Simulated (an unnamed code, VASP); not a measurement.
# HfS2 in two plane-wave programs, part 2 of 2

One calculation is typed for both programs; each brings its own data sets. How far apart do they land? The cell is taken from a series of runs on this material, whose earlier steps may have relaxed, scaled, displaced or heated it; both programs get it as it stands.

VASP 6.6.1 and the unnamed code.

So far: Set-up; VASP: dielectric response, PBEsol.

**3. The unnamed code: dielectric response, PBEsol**

Level of this step: the unnamed code beside VASP: Kohn-Sham DFT, plane waves, PBEsol (unnamed code).

Unnamed-code runs on norm-conserving files, of PseudoDojo where its log says so.

The same cell, functional and mesh now go to the unnamed code, which takes its cutoff from its data sets.

input.yaml reads:

```yaml
crystal:
  lattice:
    - [3.635, 0.0, 0.0]
    - [-1.8175, 3.148002, 0.0]
    - [0.0, 0.0, 5.855]
  atoms:
    - { symbol: Hf, position: [0.0, 0.0, 0.0] }
    - { symbol: S, position: [0.66666667, 0.33333333, 0.76395205] }
    - { symbol: S, position: [0.33333333, 0.66666667, 0.23604795] }
kpoints:
  mp_grid: { grid: [7, 7, 4] }
scf:
  occupations: { method: fixed }
hamiltonian:
  xc: pbesol
  pseudopotentials: { kind: nc }
dielectric: {}
```

Command:

```
dft run input.yaml --threads 4 --pin off --max-ram 8192MiB --backend cpu --events-out ev --progress --plain --runs-dir out
```

Numbers of over 12 decimals in the logs are rounded to 6 here.

The log of the run:

```text
Engine: dft, x86_64-unknown-linux-gnu
Pseudopotentials: kind: nc
Pseudopotential: Hf, nc, valence charge 12, recommended cutoff 789.130201 eV (normal), Hf.nc.paw (PseudoDojo's, or run here from an input of PseudoDojo's: the run reads no file of this project's for it)
Pseudopotential: S, nc, valence charge 6, recommended cutoff 707.496042 eV (normal), S.nc.paw (PseudoDojo's, or run here from an input of PseudoDojo's: the run reads no file of this project's for it)
Functional definition: PBEsol
  exchange = pbesol_x
  correlation = pbesol_c
Crystal: 3 atoms, lattice volume = 66.999 Å³
Basis set: ecut = 789.130201 eV, 3393 PW (Γ), exchange–correlation on 72×72×108 points (8 copies of the dense FFT grid, shifted against one another)
Bands: 16, of which v1, the nominal top of the filled ones, is band 12 counted from 1 (11 counted from 0)
Symmetry: 12 space group operations
k-points: 60 of 196 (irreducible under 2 space group operations, time reversal used)
Non-local potential: Hf, projectors of the file, l = 0: 2, l = 1: 2, l = 2: 2, l = 3: 2
Non-local potential: S, projectors of the file, l = 0: 2, l = 1: 2, l = 2: 2
Initial density: superposition of atomic densities (chi_scale 0.1, normalization cell, long waves kept (reshape's long-wave potential 0.05 eV rms))
Initial wavefunctions: pseudopotential atomic-orbital guess
Functional: x = pbesol(κ = 0.804, μ = 0.123457), c = pbesol(β = 0.046)
SCF iter   1: F=—  HF=-2139.461445 eV  |F-HF|=—  |Δ(HF+E_count)|=         —  Δρ=4.57e-2  dr2=3.79e0  ethr=3.10e-3  ⟨swp⟩=5.8  Hψ=5305  notcnv=0  defer=99
preconditioner: auto → Resta (q_TF=auto, 2.299 Å⁻¹)  ε∞=5.9  [insulator: Δε(μ)=0.979 eV  Ē_g=8.230 eV  n_scr=22 (ndim 8)  ℏωp=18.1 eV  f_vac=0.003  ε∞_Penn≈5.9]
SCF iter   2: F=—  HF=-2138.679475 eV  |F-HF|=—  |Δ(HF+E_count)|=   7.82e-1  Δρ=2.07e-2  dr2=5.77e-1  ethr=3.10e-3  ⟨swp⟩=3.2  Hψ=2023  notcnv=0  defer=110
SCF iter   3: F=—  HF=-2138.544811 eV  |F-HF|=—  |Δ(HF+E_count)|=   1.35e-1  Δρ=6.52e-3  dr2=3.71e-2  ethr=2.40e-3  ⟨swp⟩=2.1  Hψ=1488  notcnv=0  defer=119
SCF iter   4: F=—  HF=-2138.540554 eV  |F-HF|=—  |Δ(HF+E_count)|=   4.26e-3  Δρ=1.85e-3  dr2=4.28e-3  ethr=1.55e-4  ⟨swp⟩=3.1  Hψ=1653  notcnv=0  defer=118
SCF iter   5: F=—  HF=-2138.541646 eV  |F-HF|=—  |Δ(HF+E_count)|=   1.09e-3  Δρ=5.80e-4  dr2=2.41e-4  ethr=1.78e-5  ⟨swp⟩=2.1  Hψ=1561  notcnv=0  defer=120
SCF iter   6: F=—  HF=-2138.542003 eV  |F-HF|=—  |Δ(HF+E_count)|=   3.57e-4  Δρ=9.59e-5  dr2=7.35e-6  ethr=1.01e-6  ⟨swp⟩=2.6  Hψ=1688  notcnv=0  defer=118
SCF iter   7: F=—  HF=-2138.542011 eV  |F-HF|=—  |Δ(HF+E_count)|=   8.05e-6  Δρ=2.44e-5  dr2=4.34e-7  ethr=3.06e-8  ⟨swp⟩=2.8  Hψ=1822  notcnv=0  defer=110
SCF iter   8: F=—  HF=-2138.542017 eV  |F-HF|=—  |Δ(HF+E_count)|=   5.88e-6  Δρ=6.35e-6  dr2=3.73e-8  ethr=1.81e-9  ⟨swp⟩=2.4  Hψ=1607  notcnv=0  defer=112
SCF iter   9: F=—  HF=-2138.542017 eV  |F-HF|=—  |Δ(HF+E_count)|=   4.07e-8  Δρ=1.12e-6  dr2=1.32e-9  ethr=1.55e-10  ⟨swp⟩=2.4  Hψ=1622  notcnv=0  defer=112
SCF iter  10: F=-2138.542017 eV  HF=-2138.542017 eV  |F-HF|=3.05e-11  |Δ(HF+E_count)|=   1.49e-9  Δρ=2.24e-7  dr2=3.78e-11  ethr=1.00e-12  ⟨swp⟩=10.1  Hψ=5662  notcnv=0
SCF 1 converged in 10 iterations: F = -2138.542017 eV  dr2 = 3.78e-11
NSCF: frozen V_eff on 6 k-points
DFPT response loops at Γ: preconditioner auto → Resta (q_TF=auto, 2.299 Å⁻¹)  ε∞=7.2 (no band partly filled); β = 1.00, the filter's whole step (`scf.mixing.beta` (0.50) is not read by the response loops at its default; to damp them type it under 1.00, their step now; it binds the ground state too); Broyden in place of MSR1
── the response to a field inside a basis, on 12×12×8 k-points: an SCF that follows is theirs, and a resumed run solves both again ──
Bands: 13, of which v1, the nominal top of the filled ones, is band 12 counted from 1 (11 counted from 0)
k-points: 312 of 1152 (irreducible under 4 space group operations)
Initial density: handed on by an earlier stage of this run
Initial wavefunctions: pseudopotential atomic-orbital guess (no wavefunctions were taken with the density)
Eigensolver: Dense (312 Hₖ)
SCF iter   1: F=—  HF=-2138.542295 eV  |F-HF|=—  |Δ(HF+E_count)|=         —  Δρ=1.89e-4  dr2=2.94e-5  ethr=1.00e-1
preconditioner: auto → Resta (q_TF=auto, 2.299 Å⁻¹)  ε∞=8.1  [insulator: Δε(μ)=1.142 eV  Ē_g=6.793 eV  n_scr=22 (ndim 8)  ℏωp=18.1 eV  f_vac=0.019  ε∞_Penn≈8.1]
SCF iter   2: F=—  HF=-2138.542290 eV  |F-HF|=—  |Δ(HF+E_count)|=   5.41e-6  Δρ=8.26e-5  dr2=3.26e-6  ethr=1.23e-7
SCF iter   3: F=—  HF=-2138.542290 eV  |F-HF|=—  |Δ(HF+E_count)|=   7.06e-8  Δρ=2.37e-5  dr2=2.17e-7  ethr=1.36e-8
SCF iter   4: F=-2138.542290 eV  HF=-2138.542290 eV  |F-HF|=2.25e-9  |Δ(HF+E_count)|=   5.35e-8  Δρ=2.86e-6  dr2=5.18e-9  ethr=9.03e-10
SCF 1 converged in 4 iterations: F = -2138.542290 eV  dr2 = 5.18e-9
DFPT response loops at Γ: mixed as the last ones told, above
SCF converged after 10 iterations
Free energy (F): -2138.542017 eV
Harris-Foulkes:  -2138.542017 eV  (|F-HF|=3.05e-11)
Internal energy: -2138.542017 eV  (E = F + TS)
E sigma→0 (E₀):  -2138.542017 eV
Fermi energy:    7.190438 eV
--- Per-component energies (eV) ---
  E_band       = -213.774433
  E_kinetic    = 603.116733
  E_local      = -1528.036014  (includes V_loc(G=0)·N_el)
  E_nonlocal   = 155.578734
  E_hartree    = 484.811838
  E_xc         = -557.393471
  E_vxc        = -414.057569  (∫ρ·V_xc dr)
  E_ewald      = -1296.619836
  E_smearing   = -0.000000  (= −TS)
  E_closure    = 0.000000  (closes the sum)
  Σ components = -2138.542017   (vs F -2138.542017, Δ=0.00e0)
--- Band table (eV; the first three rows and the last of 60) ---
  k-point 0: bands = [... 8 lower, 4.0993, 7.0377, 7.0377, 7.1647, 9.0347, 9.0347, 9.9052, 12.7016]
  k-point 1: bands = [... 8 lower, 4.1151, 6.3337, 6.9804, 6.9804, 9.0135, 9.0135, 10.0554, 12.9608]
  k-point 2: bands = [... 8 lower, 4.1313, 5.4155, 6.9243, 6.9243, 8.9920, 8.9920, 10.1175, 13.2136]
  k-point 59: bands = [... 8 lower, 4.3952, 4.8329, 5.1392, 5.9419, 9.2643, 10.2713, 11.1843, 12.5989]
--- Dielectric response (ions clamped): 3 representative field directions + reference, inside a basis on a mesh of 1152 k-points (Σ response iterations 12) ---
  ε∞ (high-frequency dielectric tensor):
       10.130965    -0.000000     0.000000
        0.000000    10.130965     0.000000
        0.000000     0.000000     4.912662
  Born effective charges Z* (e; rows j = field, columns β = displacement):
    site 0:
         6.78688    0.00000    0.00000
        -0.00000    6.78688   -0.00000
         0.00000   -0.00000    1.80221
    site 1:
        -3.39344   -0.00000   -0.00000
        -0.00000   -3.39344    0.00000
        -0.00000    0.00000   -0.90110
    site 2:
        -3.39344   -0.00000   -0.00000
         0.00000   -3.39344    0.00000
        -0.00000    0.00000   -0.90110
  Z* charge neutrality: 2.743e-3 e pre-enforcement
  solved inside a basis spanned on kpoints, on 12×12×8 k-points, its susceptibility summed on 18×18×10: ε∞ is read to err by 3.5e-2, Z* by 4.1e-2 e (field_mesh: kpoints solves on kpoints); Z* is corrected for what the basis lacks
```

The job ended after 66 s (4 threads of Intel Xeon at 2.70GHz, shared host; peak memory 1.6 GiB).

The column dr2 measures how far the density is from self-consistency, as an energy; F and HF (Harris–Foulkes) agree once it is small.

**4. Differences**

Known differences besides the potentials themselves: fixed occupations in the unnamed code, narrow Gaussian smearing in VASP; VASP's response is taken on the typed mesh, the unnamed code refines its own for the field response alone; the data sets hold 24 valence electrons in the unnamed code (on norm-conserving files, of PseudoDojo where its log says so) and 22 in VASP; the cutoff is 789.13 eV in the unnamed code and 400 eV in VASP. Total energies have different zeros and are not compared.

The two programs side by side:

```
quantity  unnamed  VASP  difference
   ε∞ xx   10.13  11.22     -9.72 %
   ε∞ yy   10.13  11.22     -9.72 %
   ε∞ zz    4.91   4.94     -0.56 %
```

**5. Outcome**

| Item | Value |
| --- | --- |
| difference in ε∞ xx (dielectric response, PBEsol) | -9.7 % |

**Reading.** The difference in ε∞ xx is -9.7 % (dielectric response, PBEsol), beyond the 5 % picked in this series as the mark of a large difference. The data sets hold unlike numbers of valence electrons (24 in the unnamed code and 22 in VASP), so part of the differences may come from the potentials. What causes the difference of the dielectric response, PBEsol pair stays open here. 2 further pairs of this series are not shown here. Such differences can come from data sets, numerical settings and the points named under the comparisons, not from the functional's error against experiment.

**Correction: too coarse a k mesh for the dielectric tensor**

The run discussed here is from an earlier part, so its input isn't shown above.

The dielectric tensor of VASP's dielectric run of HfS2 at PBEsol with 22.33 Å³ of cell an atom comes from a 7×7×4 mesh. It converges far more slowly with the k mesh than the energy does, because the transitions with the least energy weigh most and often lie in a small part of the zone. VASP doesn't warn of that, so only denser meshes can show it.

The rerun has a denser mesh. Changes to INCAR:

```diff
-KPAR = 2
+KPAR = 8
```

KPOINTS:

```
Automatic mesh
0
Gamma
14 14 8
0 0 0
```

KPAR shares the k points among the ranks. The runs side by side:

| run | k mesh | ε∞ xx | ε∞ zz |
| --- | --- | --- | --- |
| first run | 7×7×4 | 11.221 | 4.940 |
| the same again | 7×7×4 | 11.221 | 4.940 |
| test | 11×11×6 | 10.338 | 4.924 |
| rerun | 14×14×8 | 10.241 | 4.923 |

The last step of the series changes these results by at most 0.098 in ε∞, which is about how well the rerun is converged in this setting. The first run was on 2 MPI ranks of Intel Xeon Platinum 8259CL at 2.50GHz (Skylake/Cascade Lake), shared host. The new runs used another build of VASP 6.6.1, on 8 MPI ranks of AMD EPYC (Zen 3) in a virtual machine, shared host.

ε∞ xx goes from 11.221 to 10.241 (-8.7 %). These values supersede the first ones. Other numbers and conclusions above still rest on the first settings, and may be off too.

Beside the unnamed code, whose run is unchanged and keeps its own mesh (differences are the unnamed code less VASP):

| quantity | unnamed code | VASP, first | VASP, rerun | difference, first | difference, rerun |
| --- | --- | --- | --- | --- | --- |
| ε∞ xx | 10.131 | 11.221 | 10.241 | -1.090 | -0.110 |
| ε∞ zz | 4.913 | 4.940 | 4.923 | -0.028 | -0.010 |

The rerun lies closer to the unnamed code in every row, so VASP's set-up was at least part of the first difference there.

[Lines on the potential files, build, host, timing and source positions are cut from VASP's logs without a mark.]

[Logs are printed without paths, hosts, clocks, repeated set-up lines and the standing remarks that a program may print on its own settings, such as how far it seeks lower states.]

[Hosts, paths, dates, database ids (printed as entryN), source tags and the programs' standing remarks are cut or masked in the printed files.]

[VASP runs that did not converge can be left out without a line of their own.]
